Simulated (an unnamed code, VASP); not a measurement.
**Fe: VASP beside the unnamed code**

File INCAR:

```
ALGO = Normal ; EDIFF = 1E-6
EDIFFG = -0.04 ; ENCUT = 600
GGA = PS ; IBRION = 2
ISIF = 3 ; ISMEAR = 0
LASPH = T ; LCHARG = F
LREAL = F ; LWAVE = F
NELM = 100 ; NSW = 90
PREC = Accurate ; SIGMA = 0.1
```

Contents of KPOINTS:

```
k-points
0
Gamma
  6 6 4
```

The input POSCAR:

```
Fe
1.0
    3.6686924385      0.0000000000      0.0000000000
   -1.8343462192      3.1771808504      0.0000000000
    0.0000000000      0.0000000000      4.2068221110
Fe
4
Direct
    0.0000000000      0.0000000000      0.2500000000
    0.0000000000      0.0000000000      0.7500000000
    0.3333333333      0.6666666667      0.7500000000
    0.6666666667      0.3333333333      0.2500000000
```

Input for the unnamed code:

```yaml
crystal:
  lattice:
    - [3.6686924385, 0.0, 0.0]
    - [-1.8343462192, 3.1771808504, 0.0]
    - [0.0, 0.0, 4.206822111]
  atoms:
    - { symbol: Fe, position: [0.0, 0.0, 0.25] }
    - { symbol: Fe, position: [0.0, 0.0, 0.75] }
    - { symbol: Fe, position: [0.3333333333, 0.6666666667, 0.75] }
    - { symbol: Fe, position: [0.6666666667, 0.3333333333, 0.25] }
basis:
  ecutwfc: 420
kpoints:
  mp_grid: { grid: [6, 6, 4] }
hamiltonian:
  xc: pbesol
scf:
  occupations: { method: gaussian, width: 0.1 }
  lower_state_search: "off"
output:
  forces: true
  stress: true
  eigenvalues: true
relax:
  adjacent_minimum: "off"
  f_tol: 0.04
  max_steps: 70
  cell: { stress_tol: 0.4 }
```

Alike in both runs: task relaxation of cell and atoms; functional PBEsol; k mesh 6 × 6 × 4; occupations gaussian, width 0.1 eV; no spin polarisation.

|  | VASP | unnamed code |
| --- | --- | --- |
| version | VASP 6.6.1 | unnamed code |
| potentials or method | VASP PAW PBE potentials, release 64 (Fe) | scalar-relativistic, plane waves, PAW |
| plane-wave cutoff (eV) | 600 | 420 |
| valence electrons in the cell | 32 | 64 |

|  | VASP | unnamed code | unnamed code less VASP |
| --- | --- | --- | --- |
| gap on the k mesh at the Fermi level, each at its own relaxed structure (eV) | none | none | - |
| relaxed volume (Å³/atom) | 12.14 | 12.20 | +0.069 |
| relaxed cell length with the largest relative difference (Å) | 3.674 | 3.684 | +0.0098 |
| energy change over the relaxation (meV/atom) | -2 | -1 | +0.4 |

A gap of «none» marks a metal or a gap that the smearing closes. The two sets of potentials don't hold the same shells in valence.

Caveats: the k mesh is coarse (spacing up to 0.37 Å⁻¹), so the values aren't converged; the bands computed are all filled at some k points, so no gap is given; the PAW data sets were made with another functional, which shifts forces and pressure a little (VASP); the run has no spin polarisation. Spin polarisation is off, so any magnetic state and its effect on volume and gap are missing.

Follow-up:

The output of the VASP run above holds a warning:

```
Your highest band is occupied at some k-points! Unless you are
performing a calculation for an insulator or semiconductor, without
unoccupied bands, you have included TOO FEW BANDS!! Please increase
the parameter NBANDS in file INCAR to ensure that the highest band
is unoccupied at all k-points. It is always recommended to include
a few unoccupied bands to accelerate the convergence of
molecular-dynamics runs (even for insulators or semiconductors),
since the presence of unoccupied bands improves wavefunction
prediction and helps to suppress 'band-crossings'.
```

With 20 bands the highest one wasn't always empty. A run without an empty band can't tell whether further states should be occupied, and if they should, its results are off.

So the calculation was run again with this line in the INCAR, all else as before:

```
NBANDS = 28
```

The warning no longer appears.

|  | first run | second run |
| --- | --- | --- |
| relaxed volume per atom (Å³) | 12.14 | 12.13 |
| relaxed length of the first cell vector (Å) | 3.674 | 3.674 |

Here the values hardly move, which could only be known by checking.

Both runs used VASP 6.6.1, the later one in a build with local bug fixes.
